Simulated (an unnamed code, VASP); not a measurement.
# GaP in two plane-wave programs, part 2 of 2

One calculation is typed for both programs; each brings its own data sets. How far apart do they land? The cell is taken from a series of runs on this material, whose earlier steps may have relaxed, scaled, displaced or heated it; both programs get it as it stands.

VASP 6.6.1 and the unnamed code.

So far: The structure; the unnamed code: zone-centre phonons, LDA.

### Step 3. VASP: zone-centre phonons, LDA

Level of this step: LDA; plane waves and PAW (Ga_d, P) (VASP).

The same cell, functional (in two slightly different forms) and mesh now go to VASP, with its own data sets.

Lines of VASP's logs that name or quote its potential files are left out.

The input, INCAR:

```
SYSTEM = GaP
PREC = Accurate
ENCUT = 500
EDIFF = 1E-08
NELM = 120
ISMEAR = 0
SIGMA = 0.01
LREAL = .FALSE.
ALGO = Normal
GGA = CA
NBANDS = 15
LORBIT = 11
LWAVE = .FALSE.
LCHARG = .FALSE.
ISIF = 2
IBRION = 8
LEPSILON = .TRUE.
LASPH = .TRUE.
GGA_COMPAT = .FALSE.
EFERMI = MIDGAP
KPAR = 2
```

The input, POSCAR:

```
GaP
1.0
    0.0000000000      2.7388086809      2.7388086809
    2.7388086809      0.0000000000      2.7388086809
    2.7388086809      2.7388086809      0.0000000000
Ga P
1 1
Direct
    0.0000000000      0.0000000000      0.0000000000
    0.7500000000      0.7500000000      0.7500000000
```

The input, KPOINTS:

```
Automatic mesh
0
Gamma
9 9 9
0 0 0
```

PAW data sets: Ga_d and P (LDA family, release 64).

Run with:

```
mpirun -np 2 vasp_std
```

Numbers of over 12 decimals in the logs are rounded to 6 here.

The program printed:

```text
[banner, memory and clock lines left out]
running    2 mpi-ranks, on    1 nodes
 distrk:  each k-point on    1 cores,    2 groups
 distr:  one band on    1 cores,    1 groups

 POSCAR found type information on POSCAR GaP
 POSCAR found :  2 types and       2 ions
 LDA part: xc-table for (Slater(with rela. corr.)+CA(PZ))
 , standard interpolation
 POSCAR, INCAR and KPOINTS ok, starting setup
 FFT: planning ... GRIDC
 FFT: planning ... GRID_SOFT
 FFT: planning ... GRID
 WAVECAR not read
 entering main loop
       N       E                     dE             d eps       ncg     rms          rms(c)
DAV:   1     0.795846869504E+02    0.79585E+02   -0.89235E+03  1073   0.166E+03
DAV:   2    -0.444195107158E+01   -0.84027E+02   -0.80222E+02  1218   0.316E+02
DAV:   3    -0.106288886952E+02   -0.61869E+01   -0.61623E+01  1267   0.682E+01
DAV:   4    -0.107398651538E+02   -0.11098E+00   -0.11093E+00  1305   0.993E+00
DAV:   5    -0.107421310036E+02   -0.22658E-02   -0.22658E-02  1373   0.125E+00    0.424E+00
DAV:   6    -0.104798085891E+02    0.26232E+00   -0.37801E-01  1610   0.107E+01    0.271E+00
DAV:   7    -0.104345064579E+02    0.45302E-01   -0.82595E-02  1361   0.205E+00    0.102E+00
DAV:   8    -0.104297346739E+02    0.47718E-02   -0.11310E-02  1323   0.122E+00    0.175E-01
DAV:   9    -0.104297097756E+02    0.24898E-04   -0.98068E-04  1584   0.420E-01    0.643E-02
DAV:  10    -0.104297120090E+02   -0.22334E-05   -0.48175E-05  1590   0.780E-02    0.271E-02
DAV:  11    -0.104297184188E+02   -0.64098E-05   -0.83884E-06  1295   0.443E-02    0.647E-03
DAV:  12    -0.104297182392E+02    0.17959E-06   -0.49778E-07  1326   0.740E-03    0.451E-03
DAV:  13    -0.104297182152E+02    0.23990E-07   -0.20326E-07  1379   0.455E-03    0.836E-04
DAV:  14    -0.104297182149E+02    0.36243E-09   -0.86226E-09   905   0.115E-03
   1 F= -.10429718E+02 E0= -.10429718E+02  d E =0.000000E+00
 Linear response reoptimize wavefunctions to high precision
DAV:   1    -0.104297182149E+02   -0.50022E-11   -0.18451E-09  1170   0.408E-04
DAV:   2    -0.104297182149E+02   -0.61846E-10   -0.23967E-10   700   0.148E-04
 Linear response G [H, r] |phi>, progress :
  Direction:   1
       N       E                     dE             d eps       ncg     rms
RMM:   1    -0.406284484598E+02   -0.40628E+02    0.17090E+02  1217   0.233E+02
RMM:   2    -0.495481840620E+02   -0.89197E+01   -0.17144E+01  2189   0.344E+01
RMM:   3    -0.508360466628E+02   -0.12879E+01   -0.18256E+00  2170   0.841E+00
RMM:   4    -0.508803988283E+02   -0.44352E-01   -0.19387E-01  2263   0.235E+00
RMM:   5    -0.508753319417E+02    0.50669E-02   -0.22377E-03  2290   0.636E-01
RMM:   6    -0.508764739454E+02   -0.11420E-02   -0.29452E-03  2314   0.211E-01
RMM:   7    -0.508762616455E+02    0.21230E-03    0.35045E-04  2315   0.799E-02
RMM:   8    -0.508763221773E+02   -0.60532E-04   -0.69266E-05  2335   0.337E-02
RMM:   9    -0.508763224844E+02   -0.30713E-06   -0.26799E-05  2333   0.152E-02
RMM:  10    -0.508763249354E+02   -0.24509E-05   -0.41962E-05  2297   0.776E-03
RMM:  11    -0.508763221934E+02    0.27420E-05   -0.12113E-05  2061   0.436E-03
RMM:  12    -0.508763256410E+02   -0.34477E-05   -0.46220E-05  1774   0.317E-03
RMM:  13    -0.508763221555E+02    0.34855E-05   -0.11352E-05  1489   0.267E-03
RMM:  14    -0.508763208253E+02    0.13302E-05    0.19085E-06  1323   0.237E-03
RMM:  15    -0.508763231920E+02   -0.23667E-05   -0.21664E-05  1215   0.232E-03
RMM:  16    -0.508763244108E+02   -0.12188E-05   -0.34008E-05  1192   0.218E-03
RMM:  17    -0.508763239649E+02    0.44598E-06   -0.29771E-05  1162   0.218E-03
 Linear response G [H, r] |phi>, progress :
  Direction:   2
       N       E                     dE             d eps       ncg     rms
RMM:   1    -0.393585250283E+02   -0.39359E+02    0.14777E+02  1233   0.233E+02
RMM:   2    -0.509476105024E+02   -0.11589E+02   -0.14170E+01  2186   0.333E+01
RMM:   3    -0.524852050077E+02   -0.15376E+01   -0.18430E+00  2153   0.827E+00
RMM:   4    -0.525333386211E+02   -0.48134E-01   -0.20232E-01  2239   0.229E+00
RMM:   5    -0.525272850191E+02    0.60536E-02   -0.11744E-03  2252   0.596E-01
RMM:   6    -0.525285572815E+02   -0.12723E-02   -0.28233E-03  2289   0.197E-01
RMM:   7    -0.525283647192E+02    0.19256E-03    0.12585E-04  2319   0.699E-02
RMM:   8    -0.525284008972E+02   -0.36178E-04   -0.53195E-05  2330   0.288E-02
RMM:   9    -0.525284010287E+02   -0.13144E-06   -0.25376E-05  2326   0.127E-02
RMM:  10    -0.525284009585E+02    0.70115E-07   -0.16899E-05  2297   0.669E-03
RMM:  11    -0.525284014849E+02   -0.52637E-06   -0.20473E-05  2038   0.383E-03
RMM:  12    -0.525284006178E+02    0.86716E-06   -0.11416E-05  1806   0.270E-03
RMM:  13    -0.525284015635E+02   -0.94575E-06   -0.20915E-05  1490   0.203E-03
RMM:  14    -0.525283998416E+02    0.17219E-05   -0.35706E-06  1320   0.191E-03
RMM:  15    -0.525284007923E+02   -0.95071E-06   -0.13177E-05  1214   0.172E-03
[...]
Direction:   3
       N       E                     dE             d eps       ncg     rms          rms(c)
RMM:   1    -0.147680313973E+00   -0.14768E+00    0.19476E+00  1153   0.638E+00
RMM:   2    -0.666139608142E+00   -0.51846E+00   -0.66616E-02  2099   0.151E+00
RMM:   3    -0.668804123622E+00   -0.26645E-02   -0.13274E-02  2201   0.457E-01
[...]
RMM:   9    -0.128232838664E+01    0.31012E-04    0.57649E-08  7939   0.440E-03    0.338E-04
RMM:  10    -0.128232690234E+01    0.14843E-05   -0.86072E-07  7927   0.168E-03    0.127E-04
RMM:  11    -0.128232286007E+01    0.40423E-05    0.30817E-07  7832   0.742E-04    0.874E-05
RMM:  12    -0.128232170644E+01    0.11536E-05   -0.56962E-08  6260   0.297E-04    0.402E-05
RMM:  13    -0.128232098868E+01    0.71776E-06    0.12316E-07  3729   0.134E-04    0.481E-06
 change of polarisation eV/A/(eV/A) component  2 :     0.768     2.430     0.359
 dielectric tensor                  component  2 :     3.381    11.702     1.580
 Linear response to external field, progress :
  Direction:   3
       N       E                     dE             d eps       ncg     rms          rms(c)
RMM:   1    -0.159200652360E+00   -0.15920E+00    0.51284E+00  4101   0.822E+00
RMM:   2    -0.129349063609E+01   -0.11343E+01   -0.70346E-02  7457   0.177E+00    0.153E+00
RMM:   3    -0.124691823666E+01    0.46572E-01   -0.32152E-02  7532   0.103E+00    0.891E-01
RMM:   4    -0.127162729891E+01   -0.24709E-01   -0.28579E-02  7563   0.977E-01    0.157E-01
RMM:   5    -0.127829605233E+01   -0.66688E-02   -0.18426E-03  7803   0.283E-01    0.405E-02
RMM:   6    -0.128210302216E+01   -0.38070E-02   -0.21476E-04  7843   0.935E-02    0.290E-02
RMM:   7    -0.128217523787E+01   -0.72216E-04   -0.43486E-05  7710   0.340E-02    0.232E-03
RMM:   8    -0.128235818577E+01   -0.18295E-03   -0.96455E-06  7980   0.113E-02    0.860E-04
RMM:   9    -0.128232755075E+01    0.30635E-04   -0.12766E-06  7953   0.437E-03    0.334E-04
RMM:  10    -0.128232578732E+01    0.17634E-05   -0.94301E-07  7934   0.167E-03    0.124E-04
RMM:  11    -0.128232197980E+01    0.38075E-05   -0.28036E-07  7798   0.738E-04    0.861E-05
RMM:  12    -0.128232090063E+01    0.10792E-05   -0.51650E-07  6219   0.297E-04    0.406E-05
RMM:  13    -0.128232016453E+01    0.73610E-06   -0.40421E-07  3683   0.133E-04    0.501E-06
 change of polarisation eV/A/(eV/A) component  3 :     0.617     0.579     2.430
 dielectric tensor                  component  3 :     2.719     2.551    11.702
 Linear response DOF=           2
 Linear response progress:
  Degree of freedom:   1/  2
       N       E                     dE             d eps       ncg     rms          rms(c)
RMM:   1    -0.166942898926E+00   -0.16694E+00    0.10429E-01  4700   0.852E+00
RMM:   2    -0.164839712939E+00    0.21032E-02   -0.23792E-02  7196   0.140E+00    0.532E-02
RMM:   3    -0.165367712477E+00   -0.52800E-03   -0.37680E-03  7508   0.418E-01    0.390E-02
[... 11 lines left out ...]
RMM:  15    -0.165188576094E+00    0.56530E-08   -0.15487E-06  7067   0.199E-05    0.573E-07
RMM:  16    -0.165188567198E+00    0.88963E-08   -0.14629E-06  5151   0.145E-05    0.624E-07
RMM:  17    -0.165188558537E+00    0.86606E-08   -0.13762E-06  4689   0.121E-05    0.693E-07
RMM:  18    -0.165188552775E+00    0.57621E-08   -0.13362E-06  4763   0.110E-05    0.438E-07
RMM:  19    -0.165188544083E+00    0.86923E-08   -0.12851E-06  6392   0.107E-05    0.307E-07
RMM:  20    -0.165188538273E+00    0.58099E-08   -0.12419E-06  4594   0.102E-05    0.404E-07
RMM:  21    -0.165188531261E+00    0.70123E-08   -0.11571E-06  4009   0.100E-05    0.449E-07
RMM:  22    -0.165188536094E+00   -0.48338E-08   -0.12298E-06  3860   0.998E-06    0.469E-07
RMM:  23    -0.165188530466E+00    0.56289E-08   -0.11502E-06  3502   0.993E-06    0.439E-07
 first order change of Fermi-energy   0.10174E+01
 force on displaced ion       1 direction 1 :  -9.368  -0.000  -0.000
 Born effective charge ion    1 direction 1 :   2.133   0.000   0.000
 Linear response progress:
  Degree of freedom:   2/  2
       N       E                     dE             d eps       ncg     rms          rms(c)
RMM:   1    -0.509154298307E-01   -0.50915E-01    0.40907E-03  8551   0.175E+00
RMM:   2    -0.473163877261E-01    0.35990E-02   -0.57843E-03  6813   0.506E-01    0.118E-01
RMM:   3    -0.473215525940E-01   -0.51649E-05   -0.49608E-04  7547   0.162E-01    0.573E-02
RMM:   4    -0.475587506350E-01   -0.23720E-03   -0.11390E-04  7357   0.617E-02    0.108E-02
RMM:   5    -0.475691184777E-01   -0.10368E-04   -0.20921E-05  7873   0.214E-02    0.673E-03
RMM:   6    -0.475516013749E-01    0.17517E-04   -0.25486E-06  7422   0.782E-03    0.368E-03
RMM:   7    -0.475522450568E-01   -0.64368E-06    0.16049E-07  7837   0.293E-03    0.788E-04
RMM:   8    -0.475501257070E-01    0.21193E-05   -0.12836E-07  7577   0.931E-04    0.155E-04
RMM:   9    -0.475497653455E-01    0.36036E-06   -0.31140E-07  7792   0.286E-04    0.202E-05
RMM:  10    -0.475498579066E-01   -0.92561E-07   -0.36660E-07  7488   0.109E-04    0.651E-06
RMM:  11    -0.475498567588E-01    0.11478E-08   -0.36980E-07  7800   0.451E-05    0.599E-06
RMM:  12    -0.475498615848E-01   -0.48261E-08   -0.39300E-07  7348   0.208E-05    0.198E-06
RMM:  13    -0.475498682135E-01   -0.66287E-08   -0.42971E-07  6339   0.106E-05    0.598E-07
RMM:  14    -0.475498621964E-01    0.60172E-08   -0.35088E-07  4290   0.669E-06    0.155E-07
RMM:  15    -0.475498661406E-01   -0.39442E-08   -0.43063E-07  3554   0.527E-06    0.101E-07
RMM:  16    -0.475498667694E-01   -0.62889E-09   -0.42408E-07  3277   0.498E-06    0.215E-08
 first order change of Fermi-energy  -0.10171E+01
 force on displaced ion       2 direction 1 :  -9.348   0.000   0.000
 Born effective charge ion    2 direction 1 :  -2.216   0.000   0.000
 Born effective charges drift removed
 Linear response finished
```

Hardware: 2 MPI ranks of Intel Xeon Platinum 8488C (Sapphire Rapids), shared host.

OUTCAR, selected parts (step 3):

```text
ion  position               nearest neighbor table
   1  0.000  0.000  0.000-   2 2.37   2 2.37   2 2.37   2 2.37
   2  0.750  0.750  0.750-   1 2.37   1 2.37   1 2.37   1 2.37

  LATTYP: Found a face centered cubic cell.
 ALAT       =     5.4776173618

 Subroutine GETGRP returns: Found 24 space group operations
 (whereof 24 operations were pure point group operations)

The static configuration has the point symmetry T_d .

 Found     35 irreducible k-points:

   k-points           NKPTS =     35   k-points in BZ     NKDIM =     35   number of bands    NBANDS=     15

   dimension x,y,z NGX =    28 NGY =   28 NGZ =   28
   dimension x,y,z NGXF=    56 NGYF=   56 NGZF=   56

   ENCUT  =  500.0 eV  36.75 Ry    6.06 a.u.   7.06  7.06  7.06*2*pi/ulx,y,z

   NELECT =      18.0000    total number of electrons

 k-points in reciprocal lattice and weights: Automatic mesh
   0.00000000  0.00000000  0.00000000       0.001
   0.11111111  0.00000000  0.00000000       0.011
   0.22222222  0.00000000  0.00000000       0.011
   0.33333333  0.00000000  0.00000000       0.011
   0.44444444  0.00000000  0.00000000       0.011
   0.11111111  0.11111111  0.00000000       0.008
   0.22222222  0.11111111  0.00000000       0.033
   0.33333333  0.11111111  0.00000000       0.033
   0.44444444  0.11111111  0.00000000       0.033
[...]
-0.33333333  0.44444444  0.11111111       0.033
  -0.33333333  0.44444444  0.22222222       0.033

 average (electrostatic) potential at core
       1 -66.6960       2 -84.7728

  Total       -0.9674535     -0.9674535     -0.9674535      0.0000000      0.0000000     -0.0000000
  in kB      -37.7246820    -37.7246820    -37.7246820      0.0000000      0.0000000     -0.0000000
  external PRESSURE =     -37.7246820 kB  Pullay stress =       0.0000000 kB

  energy-cutoff  :      500.00
  volume of cell :       41.09
      direct lattice vectors                 reciprocal lattice vectors
     0.000000000  2.738808681  2.738808681    -0.182561127  0.182561127  0.182561127
     2.738808681  0.000000000  2.738808681     0.182561127 -0.182561127  0.182561127
     2.738808681  2.738808681  0.000000000     0.182561127  0.182561127 -0.182561127

 POSITION                                       TOTAL-FORCE (eV/Angst)
 -----------------------------------------------------------------------------------
      0.00000      0.00000      0.00000        -0.000000      0.000000     -0.000000
      4.10821      4.10821      4.10821         0.000000     -0.000000      0.000000
 -----------------------------------------------------------------------------------
    total drift:                               -0.000001     -0.000001     -0.000000

 MACROSCOPIC STATIC DIELECTRIC TENSOR (including local field effects in DFT)
 ------------------------------------------------------
          11.701556     0.000000    -0.000000
           0.000000    11.701556     0.000000
           0.000000    -0.000000    11.701556
 ------------------------------------------------------

 PIEZOELECTRIC TENSOR (including local field effects)  for field in x, y, z        (C/m^2)
          XX          YY          ZZ          XY          YZ          ZX
  --------------------------------------------------------------------------------
  x     0.00000    -0.00000     0.00000     0.00000     0.80901     0.00000
  y     0.00000    -0.00000     0.00000     0.00000     0.00000     0.80901
  z    -0.00000    -0.00000     0.00000     0.80901     0.00000     0.00000

 BORN EFFECTIVE CHARGES (including local field effects) (in |e|, cummulative output)
 ---------------------------------------------------------------------------------
 ion    1
    1     2.17724    -0.00000     0.00000
    2    -0.00000     2.17724     0.00000
    3     0.00000    -0.00000     2.17724
 ion    2
    1    -2.17724     0.00000    -0.00000
    2     0.00000    -2.17724    -0.00000
    3    -0.00000     0.00000    -2.17724

 Eigenvectors and eigenvalues of the dynamical matrix
 ----------------------------------------------------

   1 f  =   10.324478 THz    64.870609 2PiTHz  344.387519 cm-1    42.698591 meV
             X         Y         Z           dx          dy          dz
      0.000000  0.000000  0.000000    -0.000000    0.555018   -0.000000
      4.108213  4.108213  4.108213    -0.000000   -0.831839    0.000000

   2 f  =   10.324478 THz    64.870609 2PiTHz  344.387519 cm-1    42.698591 meV
             X         Y         Z           dx          dy          dz
      0.000000  0.000000  0.000000    -0.000000   -0.000000   -0.555018
      4.108213  4.108213  4.108213     0.000000    0.000000    0.831839

   3 f  =   10.324478 THz    64.870609 2PiTHz  344.387519 cm-1    42.698591 meV
             X         Y         Z           dx          dy          dz
      0.000000  0.000000  0.000000     0.555018    0.000000   -0.000000
      4.108213  4.108213  4.108213    -0.831839   -0.000000    0.000000

   4 f/i=    0.005015 THz     0.031509 2PiTHz    0.167274 cm-1     0.020739 meV
             X         Y         Z           dx          dy          dz
      0.000000  0.000000  0.000000     0.000000   -0.831839    0.000000
      4.108213  4.108213  4.108213     0.000000   -0.555018    0.000000

   5 f/i=    0.005015 THz     0.031509 2PiTHz    0.167274 cm-1     0.020739 meV
             X         Y         Z           dx          dy          dz
      0.000000  0.000000  0.000000     0.000000    0.000000    0.831839
      4.108213  4.108213  4.108213     0.000000    0.000000    0.555018

   6 f/i=    0.005015 THz     0.031509 2PiTHz    0.167274 cm-1     0.020739 meV
             X         Y         Z           dx          dy          dz
      0.000000  0.000000  0.000000     0.831839    0.000000   -0.000000
      4.108213  4.108213  4.108213     0.555018   -0.000000    0.000000

 MACROSCOPIC STATIC DIELECTRIC TENSOR IONIC CONTRIBUTION
 ------------------------------------------------------
           2.230987    -0.000000     0.000000
          -0.000000     2.230987    -0.000000
           0.000000    -0.000000     2.230987
 ------------------------------------------------------

 ELASTIC MODULI CONTR FROM IONIC RELAXATION (kBar)
 Direction    XX          YY          ZZ          XY          YZ          ZX
 --------------------------------------------------------------------------------
 XX          -0.0000      0.0000      0.0000     -0.0000      0.0000     -0.0000
 YY           0.0000     -0.0000     -0.0000     -0.0000     -0.0000      0.0000
 ZZ           0.0000     -0.0000     -0.0000      0.0000     -0.0000     -0.0000
 XY          -0.0000     -0.0000      0.0000   -145.1773     -0.0000      0.0000
 YZ           0.0000     -0.0000     -0.0000     -0.0000   -145.1773     -0.0000
 ZX          -0.0000      0.0000     -0.0000      0.0000     -0.0000   -145.1773
 --------------------------------------------------------------------------------

 PIEZOELECTRIC TENSOR IONIC CONTR  for field in x, y, z        (C/m^2)
          XX          YY          ZZ          XY          YZ          ZX
  --------------------------------------------------------------------------------
  x     0.00000    -0.00000    -0.00000    -0.00000    -0.53551     0.00000
  y    -0.00000     0.00000    -0.00000    -0.00000    -0.00000    -0.53551
  z    -0.00000    -0.00000     0.00000    -0.53551    -0.00000     0.00000
```

### Step 4. Comparison

Known differences besides the potentials themselves: the two LDA forms differ slightly; fixed occupations in the unnamed code, narrow Gaussian smearing in VASP; VASP's run holds the zone centre alone; VASP's response is taken on the typed mesh, the unnamed code refines its own for the field response alone; the cutoff is 420 eV in the unnamed code and 500 eV in VASP; VASP's log shows a relativistic correction to its local exchange, the unnamed code's none. Total energies have different zeros and are not compared.

The two programs side by side:

| quantity | unnamed code | VASP | difference |
| --- | --- | --- | --- |
| ε∞ xx | 11.06 | 11.70 | -5.44 % |
| ε∞ yy | 11.06 | 11.70 | -5.44 % |
| ε∞ zz | 11.06 | 11.70 | -5.44 % |
| Born charge of Ga1 (mean of the diagonal) (e) | 2.13 | 2.18 | -0.05 |
| Born charge of P2 (mean of the diagonal) (e) | -2.13 | -2.18 | +0.05 |
| optical mode 1 to 3 (cm⁻¹) | 344.1 | 344.4 | -0.09 % |

Modes are paired by rising frequency, not by their patterns, so a pair may set unlike modes beside each other; they are those without the splitting of longitudinal modes.

### Step 5. Outcome

```yaml
difference_in_eps_infinity_xx_zone_centre_phonons_lda: -5.4 %
```

The difference in ε∞ xx is -5.4 % (zone-centre phonons, LDA), beyond the 5 % picked in this series as the mark of a large difference. What causes the difference of the zone-centre phonons, LDA pair stays open here. How closely two codes agree says nothing of how well the functional describes the real material.

### Going back: too coarse a k mesh for the dielectric tensor

The dielectric tensor of VASP's phonon run in step 3 comes from a 9×9×9 mesh. It converges far more slowly with the k mesh than the energy does, because the transitions with the least energy weigh most and often lie in a small part of the zone. VASP doesn't warn of that, so only denser meshes can show it.

The rerun has a denser mesh (without the modes, to save time). Changes to INCAR:

```diff
-IBRION = 8
-KPAR = 2
+KPAR = 8
```

KPOINTS:

```
Automatic mesh
0
Gamma
18 18 18
0 0 0
```

KPAR shares the k points among the ranks. The runs of the test:

| run | k mesh | ε∞ xx | Born charge xx of the first Ga (e) | Born charge xx of the first P (e) |
| --- | --- | --- | --- | --- |
| first run | 9×9×9 | 11.702 | 2.177 | -2.177 |
| the same again | 9×9×9 | 11.702 | 2.177 | -2.177 |
| test | 14×14×14 | 11.050 | 2.142 | -2.142 |
| rerun | 18×18×18 | 10.993 | 2.140 | -2.140 |

The last step of the series changes these results by at most 0.058 in ε∞ and 0.003 e, which is about how well the rerun is converged in this setting. The first run was on 2 MPI ranks of Intel Xeon Platinum 8488C (Sapphire Rapids), shared host. The new runs used another build of VASP 6.6.1, on 8 MPI ranks of AMD EPYC (Zen 3) in a virtual machine, shared host.

ε∞ xx goes from 11.702 to 10.993 (-6.1 %). These values supersede the first ones. Other numbers and conclusions above still rest on the first settings, and may be off too.

Beside the unnamed code, whose run is unchanged and keeps its own mesh (differences are the unnamed code less VASP):

| quantity | unnamed code | VASP, first | VASP, rerun | difference, first | difference, rerun |
| --- | --- | --- | --- | --- | --- |
| ε∞ xx | 11.065 | 11.702 | 10.993 | -0.637 | +0.072 |
| mean Born charge of the first Ga (e) | 2.126 | 2.177 | 2.140 | -0.051 | -0.014 |
| mean Born charge of the first P (e) | -2.126 | -2.177 | -2.140 | +0.051 | +0.014 |

The rerun lies closer to the unnamed code in every row, so VASP's set-up was at least part of the first difference there.

[Lines on the potential files, build, host, timing and source positions are cut from VASP's logs without a mark.]

[Logs are printed without paths, hosts, clocks, repeated set-up lines and the standing remarks that a program may print on its own settings, such as how far it seeks lower states.]

[Hosts, paths, dates, database ids (printed as entryN), source tags and the programs' standing remarks are cut or masked in the printed files.]
